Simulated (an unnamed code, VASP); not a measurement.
# Cross-check of Ta2NOF (Ta2NOF MXene, 2 layers, AA) between VASP and the unnamed code, part 2 of 2

One calculation is typed for both programs; each brings its own data sets. How far apart do they land? Of the first pair: The structure shown is the start of the unnamed-code relaxation below; VASP solves that cell, so the two are compared at the walk's first step.

VASP 6.6.1 and the unnamed code.

So far: Set-up; the unnamed code: relaxation, LDA.

## 3. VASP: single point, LDA, start cell, pair 1

Level of this step: LDA; plane waves and PAW (F, Ta_pv, N, O) (VASP).

The same cell, functional (in two slightly different forms), mesh and smearing now go to VASP, with its own data sets.

Lines of VASP's logs that name or quote its potential files are left out.

Contents of INCAR:

```
SYSTEM = Ta2NOF
PREC = Accurate
ENCUT = 520
EDIFF = 1E-06
NELM = 300
ISMEAR = -1
SIGMA = 0.05
LREAL = .FALSE.
ALGO = Normal
GGA = CA
NBANDS = 50
LASPH = .TRUE.
LORBIT = 11
LWAVE = .FALSE.
LCHARG = .FALSE.
ISIF = 2
LDIPOL = .TRUE.
IDIPOL = 3
DIPOL = 0.5 0.5 0.499
LVHAR = .TRUE.
GGA_COMPAT = .FALSE.
NELMDL = -8
KPAR = 2
AMIX = 0.1
BMIX = 1E-04
```

Contents of POSCAR:

```
Ta2NOF
1.0
    3.1545800000      0.0000000000      0.0000000000
   -1.5772900000      2.7319460000      0.0000000000
    0.0000000000      0.0000000000     55.6019280000
F Ta N O
2 4 2 2
Direct
    0.3333334553      0.6666669107      0.3893749871
    0.3333334553      0.6666669107      0.5251789830
    0.6666667277      0.3333334553      0.4081766193
    0.3333334553      0.6666669107      0.4529489157
    0.6666667277      0.3333334553      0.5439806152
    0.3333334553      0.6666669107      0.5887529116
    0.0000000000      0.0000000000      0.4305627675
    0.0000000000      0.0000000000      0.5663667634
    0.6666667277      0.3333334553      0.4748210170
    0.6666667277      0.3333334553      0.6106250129
```

Contents of KPOINTS:

```
Automatic mesh
0
Gamma
10 10 1
0 0 0
```

Potentials, in the order of the species: F, Ta_pv, N and O (LDA family, release 64).

Run with:

```sh
> mpirun -np 2 vasp_std
```

Numbers of over 12 decimals in the logs are rounded to 6 here.

What it wrote:

```text
[banner, memory and clock lines left out]
running    2 mpi-ranks, on    1 nodes
 distrk:  each k-point on    1 cores,    2 groups
 distr:  one band on    1 cores,    1 groups

 POSCAR found type information on POSCAR F TaN O
 POSCAR found :  4 types and      10 ions
 LDA part: xc-table for (Slater(with rela. corr.)+CA(PZ))
 , standard interpolation
|                                                                             |
|           W    W    AA    RRRRR   N    N  II  N    N   GGGG   !!!           |
|           W    W   A  A   R    R  NN   N  II  NN   N  G    G  !!!           |
|           W    W  A    A  R    R  N N  N  II  N N  N  G       !!!           |
|           W WW W  AAAAAA  RRRRR   N  N N  II  N  N N  G  GGG   !            |
|           WW  WW  A    A  R   R   N   NN  II  N   NN  G    G                |
|           W    W  A    A  R    R  N    N  II  N    N   GGGG   !!!           |
|                                                                             |
|     One of the lattice vectors is very long (>50 A), but AMIN is rather     |
|     large. This can spoil convergence since charge sloshing might occur     |
|     along the long lattice vector. If problems with convergence are         |
|     observed, try to decrease AMIN to a smaller value (e.g. 0.01).          |
|     Note: This warning only applies if the self-consistency cycle is        |
|     used.                                                                   |
|                                                                             |

 POSCAR, INCAR and KPOINTS ok, starting setup
 FFT: planning ... GRIDC
 FFT: planning ... GRID_SOFT
 FFT: planning ... GRID
 WAVECAR not read
 entering main loop
       N       E                     dE             d eps       ncg     rms          rms(c)
DAV:   1     0.745199211271E+03    0.74520E+03   -0.40815E+04  1736   0.132E+03
DAV:   2    -0.273461980352E+02   -0.77255E+03   -0.75283E+03  1810   0.342E+02
DAV:   3    -0.111627702466E+03   -0.84282E+02   -0.82590E+02  1648   0.111E+02
DAV:   4    -0.114846297091E+03   -0.32186E+01   -0.31569E+01  1816   0.212E+01
DAV:   5    -0.114943162679E+03   -0.96866E-01   -0.95656E-01  1808   0.320E+00
DAV:   6    -0.114948110387E+03   -0.49477E-02   -0.49178E-02  1848   0.599E-01
DAV:   7    -0.114948445361E+03   -0.33497E-03   -0.33353E-03  1808   0.120E-01
DAV:   8    -0.114948474941E+03   -0.29580E-04   -0.29499E-04  1728   0.273E-02    0.439E+01
DAV:   9    -0.118870607527E+03   -0.39221E+01   -0.57523E+01  2086   0.400E+01    0.373E+01
DAV:  10    -0.602601359577E+03   -0.48373E+03   -0.52212E+03  2496   0.663E+01    0.216E+02
DAV:  11    -0.510536593938E+03    0.92065E+02   -0.49236E+02  1566   0.813E+01    0.885E+01
DAV:  12    -0.136249950707E+03    0.37429E+03   -0.86000E+02  1960   0.632E+01    0.617E+01
DAV:  13    -0.135526341825E+03    0.72361E+00   -0.17232E+02  1792   0.385E+01    0.410E+01
DAV:  14    -0.117500290087E+03    0.18026E+02   -0.18846E+02  1872   0.218E+01    0.241E+01
[...]
DAV:  38    -0.101183415350E+03   -0.69947E-04   -0.42474E-04  1880   0.121E-01    0.160E-01
DAV:  39    -0.101183348657E+03    0.66693E-04   -0.85710E-05  1784   0.551E-02    0.152E-01
DAV:  40    -0.101183314252E+03    0.34406E-04   -0.85734E-05  1614   0.366E-02    0.145E-01
DAV:  41    -0.101183267741E+03    0.46510E-04   -0.17617E-04  1896   0.608E-02    0.137E-01
DAV:  42    -0.101183264664E+03    0.30770E-05   -0.21665E-05  1652   0.224E-02    0.134E-01
DAV:  43    -0.101183262836E+03    0.18281E-05   -0.12670E-06  1020   0.572E-03    0.133E-01
DAV:  44    -0.101183261014E+03    0.18223E-05   -0.73153E-06  1510   0.160E-02    0.128E-01
DAV:  45    -0.101183261899E+03   -0.88474E-06   -0.33754E-06  1318   0.962E-03
   1 F= -.10118326E+03 E0= -.10116569E+03  d E =-.351402E-01
```

Parts of OUTCAR (step 3):

```text
ion  position               nearest neighbor table
   1  0.333  0.667  0.389-   3 2.10   3 2.10   3 2.10
   2  0.333  0.667  0.525-   5 2.10   5 2.10   5 2.10
   3  0.667  0.333  0.408-   1 2.10   1 2.10   1 2.10   7 2.21   7 2.21   7 2.21   4 3.08   4 3.08
                             4 3.08
   4  0.333  0.667  0.453-   9 2.19   9 2.19   9 2.19   7 2.21   7 2.21   7 2.21   3 3.08   3 3.08
                             3 3.08
   5  0.667  0.333  0.544-   2 2.10   2 2.10   2 2.10   8 2.21   8 2.21   8 2.21   6 3.08   6 3.08
                             6 3.08
   6  0.333  0.667  0.589-  10 2.19  10 2.19  10 2.19   8 2.21   8 2.21   8 2.21   5 3.08   5 3.08
                             5 3.08
   7  0.000  0.000  0.431-   3 2.21   4 2.21   4 2.21   3 2.21   3 2.21   4 2.21
   8  0.000  0.000  0.566-   5 2.21   6 2.21   6 2.21   5 2.21   5 2.21   6 2.21
   9  0.667  0.333  0.475-   4 2.19   4 2.19   4 2.19
  10  0.667  0.333  0.611-   6 2.19   6 2.19   6 2.19

  LATTYP: Found a hexagonal cell.
 ALAT       =     3.1545800000
 C/A-ratio  =    17.6257783921

 Subroutine GETGRP returns: Found  6 space group operations
 (whereof  6 operations were pure point group operations)

The static configuration has the point symmetry C_3v.

 Found     14 irreducible k-points:

   k-points           NKPTS =     14   k-points in BZ     NKDIM =     14   number of bands    NBANDS=     50

   dimension x,y,z NGX =    24 NGY =   24 NGZ =  420
   dimension x,y,z NGXF=    48 NGYF=   48 NGZF=  840

   ENCUT  =  520.0 eV  38.22 Ry    6.18 a.u.   5.87  5.87103.38*2*pi/ulx,y,z

   NELECT =      80.0000    total number of electrons

 k-points in reciprocal lattice and weights: Automatic mesh
   0.00000000  0.00000000  0.00000000       0.010
   0.10000000 -0.00000000  0.00000000       0.060
   0.20000000 -0.00000000  0.00000000       0.060
   0.30000000 -0.00000000  0.00000000       0.060
   0.40000000 -0.00000000  0.00000000       0.060
   0.50000000  0.00000000  0.00000000       0.030
   0.10000000  0.10000000  0.00000000       0.060
   0.20000000  0.10000000  0.00000000       0.120
   0.30000000  0.10000000  0.00000000       0.120
[...]
0.40000000  0.20000000  0.00000000       0.060
   0.30000000  0.30000000  0.00000000       0.060

 dipolmoment           0.000000      0.000000      0.163437 electrons x Angstroem

 average (electrostatic) potential at core
       1 -85.6583       2 -85.5094       3 -46.6861       4 -46.8557       5 -46.7348
       6 -46.9089       7 -72.3993       8 -72.4097       9 -79.2710      10 -79.0241

 E-fermi :  -1.6172

 k-point     1 :       0.0000    0.0000    0.0000
  band No.  band energies     occupation
    ...
     39      -3.1500      2.00000
     40      -3.1500      2.00000
     41      -2.8294      2.00000
     42      -2.7233      2.00000
     43      -1.8193      1.96550
     44      -1.2042      0.00052
     45      -0.9973      0.00001
     46      -0.9973      0.00001
     47      -0.9852      0.00001
     48      -0.9852      0.00001
    ...

 k-point     2 :       0.1000   -0.0000    0.0000
  band No.  band energies     occupation
    ...
     39      -2.8693      2.00000
     40      -2.8593      2.00000
     41      -2.6541      2.00000
     42      -2.5918      2.00000
     43      -1.7032      1.69639
     44      -1.3206      0.00529
     45      -0.8963      0.00000
     46      -0.8365      0.00000
     47      -0.8268      0.00000
     48      -0.7837      0.00000
    ...

 k-point     3 :       0.2000   -0.0000    0.0000
  band No.  band energies     occupation
    ...
     38      -3.8914      2.00000
     39      -2.2409      1.99999
     40      -2.2000      1.99998
     41      -2.1962      1.99998
     42      -2.1907      1.99998
     43      -1.4529      0.07215
     44      -1.1878      0.00037
     45      -0.7708      0.00000
     46      -0.5825      0.00000
     47      -0.3762      0.00000
    ...

  Total       -8.4277528     -8.4277502    -16.9769512      0.0000000      0.0000000      0.0000000
  in kB      -28.1785643    -28.1785557    -56.7631875      0.0000000      0.0000000      0.0000000
  external PRESSURE =     -37.7067691 kB  Pullay stress =       0.0000000 kB

  energy-cutoff  :      520.00
  volume of cell :      479.19
      direct lattice vectors                 reciprocal lattice vectors
     3.154580000  0.000000000  0.000000000     0.316999410  0.183019723  0.000000000
    -1.577290000  2.731946000  0.000000000     0.000000000  0.366039446  0.000000000
     0.000000000  0.000000000 55.601928000     0.000000000  0.000000000  0.017984988

 POSITION                                       TOTAL-FORCE (eV/Angst)
 -----------------------------------------------------------------------------------
     -0.00000      1.82130     21.65000        -0.000000      0.000000     -3.102065
     -0.00000      1.82130     29.20096         0.000000      0.000000     -2.886056
      1.57729      0.91065     22.69541         0.000000      0.000000      6.366159
     -0.00000      1.82130     25.18483         0.000000      0.000000     -0.513768
      1.57729      0.91065     30.24637         0.000000      0.000000      6.136346
     -0.00000      1.82130     32.73580        -0.000000     -0.000000     -0.011420
      0.00000      0.00000     23.94012         0.000000      0.000000     -0.433992
      0.00000      0.00000     31.49108         0.000000      0.000000     -0.481869
      1.57729      0.91065     26.40096        -0.000000      0.000000     -2.074772
      1.57729      0.91065     33.95193         0.000000      0.000000     -2.998563
 -----------------------------------------------------------------------------------
    total drift:                                0.000000     -0.003526      0.001961

  FREE ENERGIE OF THE ION-ELECTRON SYSTEM (eV)
  ---------------------------------------------------
  free  energy   TOTEN  =      -101.1832618986 eV

  energy  without entropy=     -101.1481216811  energy(sigma->0) =     -101.16569179

 vacuum level on the upper side and lower side of the slab         4.560         1.133

 total charge
# of ion       s       p       d       tot
------------------------------------------
    1        1.736   4.381   0.000   6.117
    2        1.732   4.384   0.000   6.115
    3        0.252   6.169   2.516   8.938
    4        0.268   6.200   2.284   8.752
    5        0.241   6.169   2.516   8.926
    6        0.270   6.203   2.256   8.729
    7        1.214   2.480   0.000   3.694
    8        1.212   2.482   0.000   3.694
    9        1.553   3.376   0.000   4.929
   10        1.560   3.352   0.000   4.912
--------------------------------------------------
tot         10.039  45.196   9.572  64.807

[... 3 further parts left out ...]
```

## 4. Differences

Known differences besides the potentials themselves: the two LDA forms differ slightly; the unnamed code cuts the interaction across the vacuum, VASP repeats the sheet with a dipole correction (LDIPOL); the data sets hold 88 valence electrons in the unnamed code (on its default PAW (the set named soft_2) files) and 80 in VASP; the cutoff is 420 eV in the unnamed code and 520 eV in VASP; VASP's log shows a relativistic correction to its local exchange, the unnamed code's none. Total energies have different zeros and are not compared.

Forces (eV/Å; atoms numbered as in POSCAR):

| atom | unnamed code x, y, z | VASP x, y, z |
| --- | --- | --- |
| F1 | 0.000, 0.000, -3.011 | 0.000, 0.000, -3.102 |
| F2 | 0.000, 0.000, -2.813 | 0.000, 0.000, -2.886 |
| Ta3 | 0.000, 0.000, 6.363 | 0.000, 0.000, 6.366 |
| Ta4 | 0.000, 0.000, -0.541 | 0.000, 0.000, -0.514 |
| Ta5 | 0.000, 0.000, 6.142 | 0.000, 0.000, 6.136 |
| Ta6 | 0.000, 0.000, -0.038 | 0.000, 0.000, -0.011 |
| N7 | 0.000, 0.000, -0.422 | 0.000, 0.000, -0.434 |
| N8 | 0.000, 0.000, -0.473 | 0.000, 0.000, -0.482 |
| O9 | 0.000, 0.000, -2.143 | 0.000, 0.000, -2.075 |
| O10 | 0.000, 0.000, -3.066 | 0.000, 0.000, -2.999 |

The forces differ by 29 meV/Å r.m.s., which is 1.5 % of the r.m.s. force of 1.916 eV/Å (both taken over all components). VASP's last cycles still show a density residual of 1e-02, so its state may not be settled. Where the cell holds vacuum, a pressure given here is an average over it and none of the material.

## 5. The unnamed code: relaxation, LDA

This run makes the geometry at which the two programs are then compared.

The structure compared here is the end of the unnamed-code relaxation.

This is the run of step 2 again, met here at its other cell.

## 6. VASP: single point, LDA, relaxed cell, pair 2

The same cell, functional (in two slightly different forms), mesh and smearing now go to VASP, with its own data sets.

INCAR, as its differences from that of step 3:

```diff
@@ -4,3 +4,3 @@
 EDIFF = 1E-06
-NELM = 300
+NELM = 120
 ISMEAR = -1
@@ -23,3 +23 @@
 KPAR = 2
-AMIX = 0.1
-BMIX = 1E-04
```

Contents of POSCAR:

```
Ta2NOF
1.0
    3.1119044746      0.0000000000      0.0000000000
   -1.5559522373      2.6949883292      0.0000000000
    0.0000000000      0.0000000000     55.6019284662
F Ta N O
2 4 2 2
Direct
    0.3333333333      0.6666666667      0.3945911717
    0.3333333333      0.6666666667      0.5173197804
    0.6666666667      0.3333333333      0.4194171288
    0.3333333333      0.6666666667      0.4594470883
    0.6666666667      0.3333333333      0.5414100409
    0.3333333333      0.6666666667      0.5817092607
    0.0000000000      0.0000000000      0.4380726012
    0.0000000000      0.0000000000      0.5603046825
    0.6666666667      0.3333333333      0.4782640443
    0.6666666667      0.3333333333      0.6002527650
```

KPOINTS is that of step 3.

Run with:

```sh
> mpirun -np 2 vasp_std
```

What it wrote:

```text
[banner, memory and clock lines left out]
running    2 mpi-ranks, on    1 nodes
[...]
LDA part: xc-table for (Slater(with rela. corr.)+CA(PZ))
 , standard interpolation
 [... a notice as in an earlier step ...]

 POSCAR, INCAR and KPOINTS ok, starting setup
[...]
entering main loop
       N       E                     dE             d eps       ncg     rms          rms(c)
DAV:   1     0.761879146163E+03    0.76188E+03   -0.41155E+04  1744   0.132E+03
DAV:   2    -0.309322661360E+02   -0.79281E+03   -0.77365E+03  1822   0.348E+02
DAV:   3    -0.114106607057E+03   -0.83174E+02   -0.81443E+02  1640   0.112E+02
DAV:   4    -0.116932023618E+03   -0.28254E+01   -0.27831E+01  1824   0.207E+01
[...]
DAV:  48    -0.103892578149E+03    0.24774E-05   -0.28955E-06  1412   0.130E-02    0.308E-02
DAV:  49    -0.103892576438E+03    0.17109E-05   -0.44194E-06  1444   0.152E-02    0.156E-02
DAV:  50    -0.103892576742E+03   -0.30403E-06   -0.50268E-06  1558   0.150E-02
   1 F= -.10389258E+03 E0= -.10388130E+03  d E =-.225508E-01
```

Hardware: 2 MPI ranks of Intel Xeon Platinum 8488C (Sapphire Rapids), shared host.

Parts of OUTCAR (step 6):

```text
  Total        1.1702856      1.1702856      0.8260519      0.0000000      0.0000000      0.0000000
  in kB        4.0209570      4.0209570      2.8382126      0.0000000      0.0000000      0.0000000
  external PRESSURE =       3.6267089 kB  Pullay stress =       0.0000000 kB

 POSITION                                       TOTAL-FORCE (eV/Angst)
 -----------------------------------------------------------------------------------
     -0.00000      1.79666     21.94003         0.000000      0.000000     -0.055267
     -0.00000      1.79666     28.76398        -0.000000     -0.000000     -0.061069
      1.55595      0.89833     23.32040        -0.000000      0.000000     -0.102523
     -0.00000      1.79666     25.54614         0.000000     -0.000000      0.054290
      1.55595      0.89833     30.10344        -0.000000      0.000000     -0.086360
     -0.00000      1.79666     32.34416        -0.000000     -0.000000      0.043259
      0.00000      0.00000     24.35768        -0.000000      0.000000      0.010662
      0.00000      0.00000     31.15402        -0.000000      0.000000      0.008335
      1.55595      0.89833     26.59240         0.000000      0.000000      0.092115
      1.55595      0.89833     33.37521        -0.000000      0.000000      0.096557
 -----------------------------------------------------------------------------------
    total drift:                                0.000001     -0.000000     -0.002827

  FREE ENERGIE OF THE ION-ELECTRON SYSTEM (eV)
  ---------------------------------------------------
  free  energy   TOTEN  =      -103.8925767420 eV

  energy  without entropy=     -103.8700258986  energy(sigma->0) =     -103.88130132

[... 1 part as in an earlier step ...]

[... 2 further parts left out ...]
[key lines of the parts left out:]
E-fermi :  -1.7103
```

## 7. Side by side

What differs besides the data sets and the points named for the pairs above, as far as they apply: the data sets hold 88 valence electrons in the unnamed code (on its default PAW (the set named soft_2) files) and 80 in VASP. Total energies have different zeros and are not compared.

Forces (eV/Å; atoms numbered as in POSCAR):

| atom | unnamed code x, y, z | VASP x, y, z |
| --- | --- | --- |
| F1 | 0.000, 0.000, 0.001 | 0.000, 0.000, -0.055 |
| F2 | 0.000, 0.000, 0.001 | 0.000, 0.000, -0.061 |
| Ta3 | 0.000, 0.000, 0.001 | 0.000, 0.000, -0.103 |
| Ta4 | 0.000, 0.000, 0.002 | 0.000, 0.000, 0.054 |
| Ta5 | 0.000, 0.000, 0.002 | 0.000, 0.000, -0.086 |
| Ta6 | 0.000, 0.000, 0.001 | 0.000, 0.000, 0.043 |
| N7 | 0.000, 0.000, 0.001 | 0.000, 0.000, 0.011 |
| N8 | 0.000, 0.000, 0.001 | 0.000, 0.000, 0.008 |
| O9 | 0.000, 0.000, 0.002 | 0.000, 0.000, 0.092 |
| O10 | 0.000, 0.000, 0.001 | 0.000, 0.000, 0.097 |

The forces differ by 40 meV/Å r.m.s., where the r.m.s. force is 0.001 eV/Å in the unnamed code and 0.040 eV/Å in VASP: the atoms lie near their places of rest in the unnamed code, so a percentage would say little (all taken over all components). Where the cell holds vacuum, a pressure given here is an average over it and none of the material.

## 8. What came out

| Item | Value |
| --- | --- |
| r.m.s. force difference (single point, LDA, start cell, pair 1) | 1.5 % of the r.m.s. force |
| r.m.s. force difference (single point, LDA, relaxed cell, pair 2) | 40 meV/Å |

In words: The r.m.s. force difference is 40 meV/Å (single point, LDA, relaxed cell, pair 2), beyond the 12 meV/Å picked in this series as the mark of a large difference. The data sets hold unlike numbers of valence electrons (88 in the unnamed code and 80 in VASP), so part of the differences may come from the potentials. What causes the difference of the single point, LDA, relaxed cell, pair 2 pair stays open here. VASP runs on this material, other cells and data sets included, that failed, at least at their first try: single point, LDA (not converged). Such differences can come from data sets, numerical settings and the points named under the comparisons, not from the functional's error against experiment.

[Lines on the potential files, build, host, timing and source positions are cut from VASP's logs without a mark.]

[Logs are printed without paths, hosts, clocks, repeated set-up lines and the standing remarks that a program may print on its own settings, such as how far it seeks lower states.]

[Hosts, paths, dates, database ids (printed as entryN), source tags and the programs' standing remarks are cut or masked in the printed files.]

[VASP runs that did not converge can be left out without a line of their own.]
